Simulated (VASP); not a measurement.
# A VASP study of Al2O3 (Corundum) (LDA): structure first, properties next, part 8 of 10

What structure and properties does LDA give Al2O3 (Corundum), and how near are they to the measured ones? The start is a cell from a database of measured crystal structures.

VASP 6.6.1, plane waves and PAW; the level of theory is named at each step.

So far. Step 8 (Elastic tensor by finite strains (LDA)): B/G is 1.57, which by Pugh's rule of thumb (1.75) points to a brittle solid. With the density of 4.06 g/cm³ the Hill moduli give sound speeds of 10.82 km/s (longitudinal) and 6.35 km/s (transverse), and from their mean a Debye temperature of 1033 K. The relaxed cell has a = 4.734, c = 12.903 Å (conventional setting).

## 10. Independent-particle dielectric function (LDA)

Level of this step: LDA; plane waves and PAW (Al, O) (VASP).

LOPTICS sums transitions from filled to empty bands. The mesh is finer than in the run before. NBANDS is raised for it.

The input, INCAR:

```
SYSTEM = Al2O3
PREC = Accurate
ENCUT = 520
EDIFF = 1E-06
NELM = 100
ISMEAR = 0
SIGMA = 0.05
LREAL = .FALSE.
ALGO = Normal
GGA = CA
NBANDS = 104
LORBIT = 11
LWAVE = .FALSE.
LCHARG = .FALSE.
KPAR = 8
LOPTICS = .TRUE.
NEDOS = 1500
CSHIFT = 0.1
```

The input, POSCAR:

```
Al2O3
1.0
    2.3670620062      1.3666238864      4.3008486415
   -2.3670620062      1.3666238864      4.3008486415
    0.0000000000     -2.7332477729      4.3008486415
Al O
4 6
Direct
    0.3519681835      0.3519681835      0.3519681835
    0.1480318165      0.1480318165      0.1480318165
    0.6480318165      0.6480318165      0.6480318165
    0.8519681835      0.8519681835      0.8519681835
    0.5557658886      0.9442341114      0.2500000000
    0.2500000000      0.5557658886      0.9442341114
    0.9442341114      0.2500000000      0.5557658886
    0.4442341114      0.0557658886      0.7500000000
    0.7500000000      0.4442341114      0.0557658886
    0.0557658886      0.7500000000      0.4442341114
```

The input, KPOINTS:

```
Automatic mesh
0
Gamma
9 9 9
0 0 0
```

Potentials, in the order of the species: Al and O (LDA family, release 64).

Run with:

```bash
> mpirun -np 8 vasp_std
```

Log:

```text
[... set-up lines as in an earlier step ...]
 entering main loop
       N       E                     dE             d eps       ncg     rms          rms(c)
DAV:   1     0.226136836081E+03    0.22614E+03   -0.19447E+04 17680   0.442E+02
DAV:   2    -0.808890487585E+02   -0.30703E+03   -0.29122E+03 21552   0.156E+02
DAV:   3    -0.915173590107E+02   -0.10628E+02   -0.10511E+02 20784   0.244E+01
DAV:   4    -0.915740240086E+02   -0.56665E-01   -0.56651E-01 20784   0.190E+00
DAV:   5    -0.915744610319E+02   -0.43702E-03   -0.43701E-03 20680   0.163E-01    0.177E+01
DAV:   6    -0.832959731909E+02    0.82785E+01   -0.36733E+00 19464   0.954E+00    0.572E+00
DAV:   7    -0.832004182673E+02    0.95555E-01   -0.65336E-01 21744   0.198E+00    0.337E+00
DAV:   8    -0.831077242515E+02    0.92694E-01   -0.83391E-02 21264   0.864E-01    0.436E-01
DAV:   9    -0.831045216132E+02    0.32026E-02   -0.12277E-03 22184   0.189E-01    0.252E-01
DAV:  10    -0.831046576185E+02   -0.13601E-03   -0.51176E-04 20920   0.529E-02    0.629E-02
DAV:  11    -0.831046181225E+02    0.39496E-04   -0.59579E-05 20872   0.238E-02    0.249E-02
DAV:  12    -0.831046180069E+02    0.11563E-06   -0.22857E-06 20760   0.406E-03
   1 F= -.83104618E+02 E0= -.83104618E+02  d E =-.626877E-12
 optical routines
 imaginary and real dielectric function
 recalculating local potential from charge density
 direction            1
 direction            2
 direction            3
```

Wall time 54 s (8 MPI ranks of Intel Xeon 6975P-C (Granite Rapids), shared host); peak memory 6.7 GiB; 7.1 min of CPU time.

Parts of OUTCAR (step 10):

```text
   k-points           NKPTS =     85   k-points in BZ     NKDIM =     85   number of bands    NBANDS=    104

   NELECT =      48.0000    total number of electrons

 E-fermi :   6.2449

 k-point     1 :       0.0000    0.0000    0.0000
  band No.  band energies     occupation
    ...
     20       5.5120      2.00000
     21       5.5120      2.00000
     22       5.9911      2.00000
     23       5.9911      2.00000
     24       6.0322      2.00000
     25      12.4363      0.00000
     26      15.0985      0.00000
     27      16.7909      0.00000
     28      17.5560      0.00000
     29      17.5560      0.00000
    ...

  Total        0.0492441      0.0492441      0.0289613      0.0000000     -0.0000000      0.0000000
  in kB        0.9451491      0.9451491      0.5558584      0.0000000     -0.0000000      0.0000000
  external PRESSURE =       0.8153855 kB  Pullay stress =       0.0000000 kB

 POSITION                                       TOTAL-FORCE (eV/Angst)
 -----------------------------------------------------------------------------------
      0.00000     -0.00000      4.54129        -0.000000     -0.000000      0.006470
      0.00000     -0.00000      1.90999        -0.000000      0.000000     -0.006470
      0.00000     -0.00000      8.36126        -0.000000      0.000000     -0.006470
      0.00000     -0.00000     10.99256        -0.000000     -0.000000      0.006470
     -0.91953      1.36662      7.52649         0.000435      0.000000     -0.000000
     -0.72377     -1.47965      7.52649        -0.000217      0.000377     -0.000000
      1.64330      0.11302      7.52649        -0.000217     -0.000377     -0.000000
      0.91953     -1.36662      5.37606        -0.000435      0.000000     -0.000000
      0.72377      1.47965      5.37606         0.000217     -0.000377     -0.000000
     -1.64330     -0.11302      5.37606         0.000217      0.000377     -0.000000
 -----------------------------------------------------------------------------------
    total drift:                                0.000000      0.000000     -0.000000

  FREE ENERGIE OF THE ION-ELECTRON SYSTEM (eV)
  ---------------------------------------------------
  free  energy   TOTEN  =       -83.1046180069 eV

  energy  without entropy=      -83.1046180069  energy(sigma->0) =      -83.10461801

 plasma frequency squared (from intraband transitions) (eV^2)
  --------------------------------------------------------------------------------------
       0.000      -0.000       0.000
       0.000       0.000      -0.000
      -0.000      -0.000       0.000

[... 9 parts as in an earlier step ...]

[... 7 further parts left out ...]
```

These are independent-particle spectra without excitons or local fields, and fine structure depends on the mesh and on CSHIFT.

This step gave:

| Item | Value |
| --- | --- |
| bands | 104 |
| irreducible k-points | 85 |
| Fermi energy | 6.245 eV |
| pressure | 0.08154 GPa |

The imaginary dielectric function has structure finer than the step of the table below, so its rows give means over 1 eV, whole bins alone (the curve runs from 0 to 25.0 eV). Peaks (eV: height): xx 11.4: 6.06; zz 11.2: 5.03, 15.9: 5.84.

The imaginary dielectric function by photon energy; means over each step:

| photon energy (eV) | xx | zz |
| --- | --- | --- |
| 1 | 0.00304 | 0.00291 |
| 2 | 0.00641 | 0.00614 |
| 3 | 0.0106 | 0.0102 |
| 4 | 0.0166 | 0.0159 |
| 5 | 0.0271 | 0.0260 |
| 6 | 0.0762 | 0.0760 |
| 7 | 0.555 | 0.542 |
| 8 | 0.891 | 0.880 |
| 9 | 1.43 | 1.28 |
| 10 | 3.01 | 2.91 |
| 11 | 5.34 | 4.62 |
| 12 | 5.34 | 4.26 |
| 13 | 4.32 | 4.37 |
| 14 | 3.94 | 4.44 |
| 15 | 4.03 | 4.59 |
| 16 | 4.17 | 5.18 |
| 17 | 3.60 | 3.52 |
| 18 | 2.99 | 2.74 |
| 19 | 2.08 | 1.99 |
| 20 | 1.44 | 1.27 |
| 21 | 1.06 | 1.07 |
| 22 | 0.793 | 0.763 |
| 23 | 0.645 | 0.671 |
| 24 | 0.548 | 0.578 |

Real dielectric function against photon energy:

| photon energy (eV) | xx | zz |
| --- | --- | --- |
| 0 | 3.33 | 3.28 |
| 1 | 3.35 | 3.30 |
| 2 | 3.39 | 3.34 |
| 3 | 3.48 | 3.42 |
| 4 | 3.61 | 3.55 |
| 5 | 3.82 | 3.75 |
| 6 | 4.19 | 4.11 |
| 7 | 4.71 | 4.46 |
| 8 | 4.86 | 4.90 |
| 9 | 5.31 | 5.07 |
| 10 | 5.84 | 6.28 |
| 11 | 5.06 | 4.62 |
| 12 | 2.62 | 2.68 |
| 13 | 1.01 | 2.59 |
| 14 | 1.54 | 1.74 |
| 15 | 1.12 | 1.53 |
| 16 | 0.473 | -0.596 |
| 17 | -0.574 | -1.18 |
| 18 | -0.851 | -1.00 |
| 19 | -1.30 | -1.42 |
| 20 | -0.949 | -0.856 |
| 21 | -0.767 | -0.701 |
| 22 | -0.491 | -0.508 |
| 23 | -0.292 | -0.304 |
| 24 | -0.170 | -0.143 |

Its static limit, 3.32, stands beside 3.22 from the response with local fields; local fields, the finite band count and the meshes make the difference. The mean of ε2 over directions passes 5 % of its top at 6.62 eV, against a least direct gap of 6.40 eV on this mesh, so absorption sets in close to the direct gap.

## 11. Core-level energies (LDA)

Core levels shift with the potential at each site, so they tell like atoms on unlike sites apart.

INCAR: that of step 10 with these lines changed.

```diff
@@ -10,3 +10,3 @@
 GGA = CA
-NBANDS = 104
+NBANDS = 34
 LORBIT = 11
@@ -15,4 +15,2 @@
 KPAR = 8
-LOPTICS = .TRUE.
-NEDOS = 1500
-CSHIFT = 0.1
+ICORELEVEL = 1
```

POSCAR is that of step 10.

The input, KPOINTS:

```
Automatic mesh
0
Gamma
6 6 6
0 0 0
```

Run with:

```bash
> mpirun -np 8 vasp_std
```

Log:

```text
[... set-up lines as in an earlier step ...]
 entering main loop
       N       E                     dE             d eps       ncg     rms          rms(c)
[... 12 cycles as in an earlier step ...]
   1 F= -.83104589E+02 E0= -.83104589E+02  d E =-.526894E-19
```

It took 7.4 s on 8 MPI ranks; peak memory 1.9 GiB.

Parts of OUTCAR (step 11):

```text
   NELECT =      48.0000    total number of electrons

 the core state eigenenergies are
   1-  1s  -1488.0844  2s    -93.2979  2p    -55.5858
   2-  1s  -1488.0844  2s    -93.2979  2p    -55.5858
   3-  1s  -1488.0844  2s    -93.2979  2p    -55.5858
   4-  1s  -1488.0844  2s    -93.2979  2p    -55.5858
   5-  1s   -492.8499
   6-  1s   -492.8499
   7-  1s   -492.8499
   8-  1s   -492.8499
   9-  1s   -492.8499
  10-  1s   -492.8499

 E-fermi :   6.3302

[... 20 parts as in an earlier step ...]

[... 1 further part left out ...]
```

These are scalar-relativistic Kohn-Sham levels of the ground state, with no core hole, so they are not binding energies.

Numbers from this step:

```yaml
bands: 34
irreducible_k_points: 32
fermi_energy: 6.330 eV
pressure: 0.05467 GPa
```

Kohn-Sham core levels. Core levels, by row:

| atom | shell | level below the valence-band top (eV) |
| --- | --- | --- |
| Al1 | 1s | 1494 |
| Al1 | 2s | 99.33 |
| Al1 | 2p | 61.62 |
| Al2 | 1s | 1494 |
| Al2 | 2s | 99.33 |
| Al2 | 2p | 61.62 |
| Al3 | 1s | 1494 |
| Al3 | 2s | 99.33 |
| Al3 | 2p | 61.62 |
| Al4 | 1s | 1494 |
| Al4 | 2s | 99.33 |
| Al4 | 2p | 61.62 |
| O5 | 1s | 498.9 |
| O6 | 1s | 498.9 |
| O7 | 1s | 498.9 |
| O8 | 1s | 498.9 |
| O9 | 1s | 498.9 |
| O10 | 1s | 498.9 |

Atoms of one element give levels within 0.1 eV of each other.

(Part 8 of 10 ends here.)

[Lines on the potential files, build, host, timing and source positions are cut from VASP's logs without a mark.]

[Logs are printed without paths, hosts, clocks, repeated set-up lines and the standing remarks that a program may print on its own settings, such as how far it seeks lower states.]

[Hosts, paths, dates, database ids (printed as entryN), source tags and the programs' standing remarks are cut or masked in the printed files.]
